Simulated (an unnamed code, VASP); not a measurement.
# TiZn (Ti-Zn-Zn-Ti stack, (111) layers): VASP beside the unnamed code, part 2 of 2

Aim: how closely do two programs agree when they are given the same cell, functional and k mesh? Of the first pair: The structure shown is the start of the unnamed-code relaxation below; VASP solves that cell, so the two are compared at the walk's first step.

VASP 6.6.1 and the unnamed code.

So far. Step 3 (VASP: single point, PBEsol, start cell, pair 1): The run ends at a pressure of -1.22 GPa, with forces up to 0.20 eV/Å.

### 6. VASP: single point, PBEsol, relaxed cell, pair 2

Level of this step: PBEsol; plane waves and PAW (Ti_sv, Zn) (VASP).

The same cell, functional, mesh and smearing now go to VASP, with its own data sets.

Contents of INCAR:

```
SYSTEM = TiZn
PREC = Accurate
ENCUT = 400
EDIFF = 1E-06
NELM = 120
ISMEAR = 0
SIGMA = 0.1
LREAL = .FALSE.
ALGO = Normal
GGA = PS
NBANDS = 30
LASPH = .TRUE.
LORBIT = 11
LWAVE = .FALSE.
LCHARG = .FALSE.
ISIF = 2
LDIPOL = .TRUE.
IDIPOL = 3
DIPOL = 0.5 0.5 0.238
LVHAR = .TRUE.
GGA_COMPAT = .FALSE.
NELMDL = -8
KPAR = 2
```

Contents of POSCAR:

```
TiZn
1.0
    2.6926070454      0.0000000000      0.0000000000
   -1.3463035227      2.3318661038      0.0000000000
    0.0000000000      0.0000000000     37.3993599287
Ti Zn
2 2
Direct
    0.0000000000      0.0000000000      0.1459975876
    0.0000000000      0.0000000000      0.3299378304
    0.3333333333      0.6666666667      0.2080576328
    0.6666666667      0.3333333333      0.2678777852
```

Contents of KPOINTS:

```
Automatic mesh
0
Gamma
12 12 1
0 0 0
```

The projector-augmented-wave data sets are Ti_sv and Zn (PBE family, release 64).

The run is started by

```
mpirun -np 2 vasp_std
```

Numbers of over 12 decimals in the logs are rounded to 6 here.

Log:

```text
[banner, memory and clock lines left out]
running    2 mpi-ranks, on    1 nodes
[...]
[... a notice as in an earlier step ...]

 LDA part: xc-table for (Slater+PW92), standard interpolation
 POSCAR, INCAR and KPOINTS ok, starting setup
[...]
entering main loop
       N       E                     dE             d eps       ncg     rms          rms(c)
DAV:   1     0.377189059761E+03    0.37719E+03   -0.21961E+04  1332   0.132E+03
DAV:   2     0.256300481250E+02   -0.35156E+03   -0.34225E+03  1218   0.392E+02
DAV:   3    -0.142348838856E+02   -0.39865E+02   -0.38026E+02  1836   0.133E+02
DAV:   4    -0.198062423226E+02   -0.55714E+01   -0.54859E+01  1780   0.317E+01
[...]
DAV:  26    -0.179644045603E+02   -0.18101E-05   -0.50025E-08   616   0.828E-04    0.108E-04
DAV:  27    -0.179644062813E+02   -0.17210E-05   -0.10846E-07   710   0.656E-04    0.176E-04
DAV:  28    -0.179644066726E+02   -0.39128E-06   -0.91912E-09   588   0.379E-04
   1 F= -.17964407E+02 E0= -.17947192E+02  d E =-.344299E-01
```

OUTCAR, selected parts (step 6):

```text
  Total       -0.2343985     -0.2343985     -0.1994182      0.0000000      0.0000000     -0.0000000
  in kB       -1.5992805     -1.5992805     -1.3606132      0.0000000      0.0000000     -0.0000000
  external PRESSURE =      -1.5197247 kB  Pullay stress =       0.0000000 kB

 POSITION                                       TOTAL-FORCE (eV/Angst)
 -----------------------------------------------------------------------------------
      0.00000      0.00000      5.46022         0.000000     -0.000000     -0.010551
      0.00000      0.00000     12.33946        -0.000000     -0.000000      0.010551
     -0.00000      1.55458      7.78122         0.000000      0.000000     -0.012703
      1.34630      0.77729     10.01846        -0.000000     -0.000000      0.012703
 -----------------------------------------------------------------------------------
    total drift:                                0.000000      0.000000      0.000069

  FREE ENERGIE OF THE ION-ELECTRON SYSTEM (eV)
  ---------------------------------------------------
  free  energy   TOTEN  =       -17.9644066726 eV

  energy  without entropy=      -17.9299767848  energy(sigma->0) =      -17.94719173

[... 1 part as in an earlier step ...]

[... 2 further parts left out ...]
[key lines of the parts left out:]
E-fermi :  -1.8941
```

The run ends at a pressure of -0.15 GPa, with forces up to 0.013 eV/Å.

### 7. Comparison

The largest component of a force difference here is 13 meV/Å. Where the cell holds vacuum, a pressure given here is an average over it and none of the material.

### 8. The unnamed code: relaxation, PBEsol

This run makes the geometry at which the two programs are then compared.

The structure compared here is the end of the unnamed-code relaxation.

Contents of input.yaml:

```yaml
crystal:
  lattice:
    - [2.6926070454, 0.0, 0.0]
    - [-1.3463035227, 2.3318661038, 0.0]
    - [0.0, 0.0, 37.3993599287]
  atoms:
    - { symbol: Ti, position: [0.0, 0.0, 0.1459975876] }
    - { symbol: Zn, position: [0.3333333333, 0.6666666667, 0.2080576328] }
    - { symbol: Zn, position: [0.6666666667, 0.3333333333, 0.2678777852] }
    - { symbol: Ti, position: [0.0, 0.0, 0.3299378304] }
  periodic: [true, true, false]
kpoints:
  mp_grid: { grid: [12, 12, 1] }
hamiltonian:
  xc: pbesol
  pseudopotentials: { kind: paw, paw: { folder: soft_1 }, xc_functional: pbe }
scf:
  occupations: { method: methfessel_paxton, width: 0.2 }
output:
  forces: true
  stress: true
  eigenvalues: true
relax:
  adjacent_minimum: "off"
  f_tol: 0.001
  max_steps: 60
  cell: { stress_2d_tol: 0.002 }
```

The run is started by

```
dft run input.yaml --threads 4 --pin off --max-ram 12288MiB --backend cpu --events-out ev --progress --plain --runs-dir out
```

Log:

```text
[...]
Crystal: 4 atoms, lattice volume = 234.823 Å³
Basis set: ecut = 420 eV, 4631 PW (Γ), exchange–correlation on 36×36×500 points (8 copies of the dense FFT grid, shifted against one another)
Bands: 29, of which v1, the nominal top of the filled ones, is band 24 counted from 1 (23 counted from 0)
Symmetry: 12 space group operations
[...]
k-points: 19 of 144
[...]
--- Relaxed structure (3 steps of the walk, 3 accepted, 1 SCFs on fresh bases) ---
[...]
cell:  # Å, volume = 234.5523 Å³
    - [2.691054, 0.0, 0]
    - [-1.345527, 2.330521, 0]
    - [0, 0, 37.3993599287]
  atoms:
    - { symbol: Ti, position: [0, 0, 0.145952] }
    - { symbol: Zn, position: [0.333333, 0.666667, 0.208036] }
    - { symbol: Zn, position: [0.666667, 0.333333, 0.267899] }
    - { symbol: Ti, position: [0, 0, 0.329983] }
[key lines of the parts left out:]
SCF converged after 9 iterations
Free energy (F): -11507.728716 eV
Fermi energy:    -4.853287 eV
P = ½ c Tr σ = 0.0012 N/m
```

Run time: 21 s. Hardware: 4 threads of Arm Neoverse N1, shared host; peak memory 0.65 GiB.

### 9. VASP: single point, PBEsol, relaxed cell, pair 3

The same cell, functional, mesh and smearing now go to VASP, with its own data sets.

INCAR: that of step 6 with these lines changed.

```diff
@@ -5,4 +5,4 @@
 NELM = 120
-ISMEAR = 0
-SIGMA = 0.1
+ISMEAR = 1
+SIGMA = 0.2
 LREAL = .FALSE.
```

Contents of POSCAR:

```
TiZn
1.0
    2.6910540152      0.0000000000      0.0000000000
   -1.3455270076      2.3305211401      0.0000000000
    0.0000000000      0.0000000000     37.3993599287
Ti Zn
2 2
Direct
    0.0000000000      0.0000000000      0.1459521761
    0.0000000000      0.0000000000      0.3299832419
    0.3333333333      0.6666666667      0.2080364896
    0.6666666667      0.3333333333      0.2678989284
```

KPOINTS is that of step 6.

The run is started by

```
mpirun -np 2 vasp_std
```

Log:

```text
[... set-up lines as in an earlier step ...]
 entering main loop
       N       E                     dE             d eps       ncg     rms          rms(c)
DAV:   1     0.380583112714E+03    0.38058E+03   -0.22047E+04  1308   0.132E+03
DAV:   2     0.259865916581E+02   -0.35460E+03   -0.34600E+03  1218   0.392E+02
DAV:   3    -0.143252443457E+02   -0.40312E+02   -0.38704E+02  1836   0.133E+02
DAV:   4    -0.198171266498E+02   -0.54919E+01   -0.53703E+01  1800   0.317E+01
[...]
DAV:  25    -0.179532289430E+02   -0.23046E-05   -0.96069E-08   692   0.831E-04    0.199E-04
DAV:  26    -0.179532314229E+02   -0.24799E-05   -0.97550E-08   674   0.684E-04    0.194E-04
DAV:  27    -0.179532322548E+02   -0.83193E-06   -0.42093E-08   634   0.534E-04
   1 F= -.17953232E+02 E0= -.17948489E+02  d E =-.142293E-01
```

From OUTCAR (step 9):

```text
  Total       -0.2382969     -0.2382969     -0.1989613     -0.0000000      0.0000000     -0.0000000
  in kB       -1.6277560     -1.6277560     -1.3590627     -0.0000000      0.0000000     -0.0000000
  external PRESSURE =      -1.5381916 kB  Pullay stress =       0.0000000 kB

 POSITION                                       TOTAL-FORCE (eV/Angst)
 -----------------------------------------------------------------------------------
      0.00000      0.00000      5.45852        -0.000000      0.000000     -0.010771
      0.00000      0.00000     12.34116         0.000000      0.000000      0.010771
     -0.00000      1.55368      7.78043         0.000000      0.000000     -0.012193
      1.34553      0.77684     10.01925        -0.000000      0.000000      0.012193
 -----------------------------------------------------------------------------------
    total drift:                                0.000000      0.000000      0.000073

  FREE ENERGIE OF THE ION-ELECTRON SYSTEM (eV)
  ---------------------------------------------------
  free  energy   TOTEN  =       -17.9532322548 eV

  energy  without entropy=      -17.9390029909  energy(sigma->0) =      -17.94848917

[... 1 part as in an earlier step ...]

[... 2 further parts left out ...]
[key lines of the parts left out:]
E-fermi :  -1.8923
```

The run ends at a pressure of -0.15 GPa, with forces up to 0.012 eV/Å.

### 10. Side by side

The largest component of a force difference here is 13 meV/Å. Where the cell holds vacuum, a pressure given here is an average over it and none of the material.

### 11. Summary of results

```
r.m.s. force difference (single point, PBEsol, start cell, pair 1)   : 6.4 meV/Å
r.m.s. force difference (single point, PBEsol, relaxed cell, pair 2) : 6.7 meV/Å
r.m.s. force difference (single point, PBEsol, relaxed cell, pair 3) : 6.7 meV/Å
```

The r.m.s. force difference is 6.7 meV/Å (single point, PBEsol, relaxed cell, pair 2), within the 12 meV/Å picked in this series as the mark of a large difference. Such differences can come from data sets, numerical settings and the points named under the comparisons, not from the functional's error against experiment.

[Lines on the potential files, build, host, timing and source positions are cut from VASP's logs without a mark.]

[Logs are printed without paths, hosts, clocks, repeated set-up lines and the standing remarks that a program may print on its own settings, such as how far it seeks lower states.]

[Hosts, paths, dates, database ids (printed as entryN), source tags and the programs' standing remarks are cut or masked in the printed files.]
